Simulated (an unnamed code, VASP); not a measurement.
# MgBeS3: VASP beside the unnamed code

The input INCAR:

```
SYSTEM = MgBeS3
PREC = Accurate
ENCUT = 600
EDIFF = 1E-7
ISMEAR = 0
SIGMA = 0.2
LREAL = .False.
LASPH = .True.
NELM = 120
ALGO = Normal
ISIF = 3
LWAVE = .False.
LCHARG = .False.
GGA = PE
IBRION = 2
NSW = 36
EDIFFG = -0.08
GGA_COMPAT = .False.
NELMIN = 4
```

KPOINTS

```
regular mesh
0
Gamma
  5 5 1
  0 0 0
```

File POSCAR:

```
MgBeS3
1.0
    3.6000000000      0.0000000000      0.0000000000
   -1.8000000000      3.1176914500      0.0000000000
    0.0000000000      0.0000000000     16.1000000000
Mg Be S
2 2 6
Direct
    0.3333333300      0.6666666700      0.8340000000
    0.6666666700      0.3333333300      0.1660000000
    0.3333333300      0.6666666700      0.3960000000
    0.6666666700      0.3333333300      0.6040000000
    0.0000000000      0.0000000000      0.0660000000
    0.0000000000      0.0000000000      0.9340000000
    0.3333333300      0.6666666700      0.2640000000
    0.6666666700      0.3333333300      0.7360000000
    0.0000000000      0.0000000000      0.4340000000
    0.0000000000      0.0000000000      0.5660000000
```

Input for the unnamed code:

```yaml
crystal:
  lattice:
    - [3.6, 0.0, 0.0]
    - [-1.8, 3.11769145, 0.0]
    - [0.0, 0.0, 16.1]
  atoms:
    - { symbol: Mg, position: [0.33333333, 0.66666667, 0.834] }
    - { symbol: Mg, position: [0.66666667, 0.33333333, 0.166] }
    - { symbol: Be, position: [0.33333333, 0.66666667, 0.396] }
    - { symbol: Be, position: [0.66666667, 0.33333333, 0.604] }
    - { symbol: S, position: [0.0, 0.0, 0.066] }
    - { symbol: S, position: [0.0, 0.0, 0.934] }
    - { symbol: S, position: [0.33333333, 0.66666667, 0.264] }
    - { symbol: S, position: [0.66666667, 0.33333333, 0.736] }
    - { symbol: S, position: [0.0, 0.0, 0.434] }
    - { symbol: S, position: [0.0, 0.0, 0.566] }
basis:
  ecutwfc: 420
kpoints:
  mp_grid: { grid: [5, 5, 1] }
hamiltonian:
  xc: pbe
scf:
  occupations: { method: gaussian, width: 0.2 }
  lower_state_search: "off"
output:
  forces: true
  stress: true
  eigenvalues: true
relax:
  adjacent_minimum: "off"
  f_tol: 0.08
  max_steps: 16
  cell: { stress_tol: 0.8 }
```

Alike in both runs: task relaxation of cell and atoms; functional PBE; k mesh 5 × 5 × 1; occupations gaussian, width 0.2 eV; no spin polarisation.

```csv
,VASP,unnamed code
version,VASP 6.6.1,unnamed code
potentials or method,"VASP PAW PBE potentials, release 64 (Mg_sv, Be, S), cutoff 600 eV","scalar-relativistic, plane waves, PAW"
valence electrons in the cell,60,60
```

The unnamed code gave:

```
gap on the k mesh at the Fermi level, each at its own relaxed structure (eV) : 0.10
relaxed volume (Å³/atom)                                                     : 18.20
relaxed cell length with the largest relative difference (Å)                 : 15.043
```

Q: What did VASP give for the same quantities?

A: gap on the k mesh at the Fermi level, each at its own relaxed structure (eV): 0.25; relaxed volume (Å³/atom): 18.24; relaxed cell length with the largest relative difference (Å): 14.955.

Noted on VASP's run: the cutoff is short for stress, so the pressure is rough.

A second look at the settings:

A setting needs another look in the VASP run above. ENCUT = 600 eV leaves little margin over the default cutoff (ENMAX) of the Mg_sv potential. An incomplete basis shows most in the stress, where it acts as a false pressure (Pulay stress), and so also in a relaxed cell. The usual choice for stresses is about 1.3 times the largest ENMAX.

The run was repeated with this line in the INCAR, and nothing else changed:

```
ENCUT = 650
```

|  | first run | second run |
| --- | --- | --- |
| relaxed volume per atom (Å³) | 18.24 | 18.24 |
| relaxed length of the third cell vector (Å) | 14.955 | 14.949 |
| gap on the k mesh (eV) | 0.25 | 0.25 |

Here the values hardly move, which could only be known by checking.

Both runs used VASP 6.6.1, the later one in a build with local bug fixes that don't change this comparison.

Launch commands:

- VASP: `mpirun -np 1 vasp_std > vasp.out`
- unnamed code: `dft run input.yaml --threads 1 --pin off --max-ram 2560MiB --backend cpu --events-out ev --progress --plain --runs-dir out`
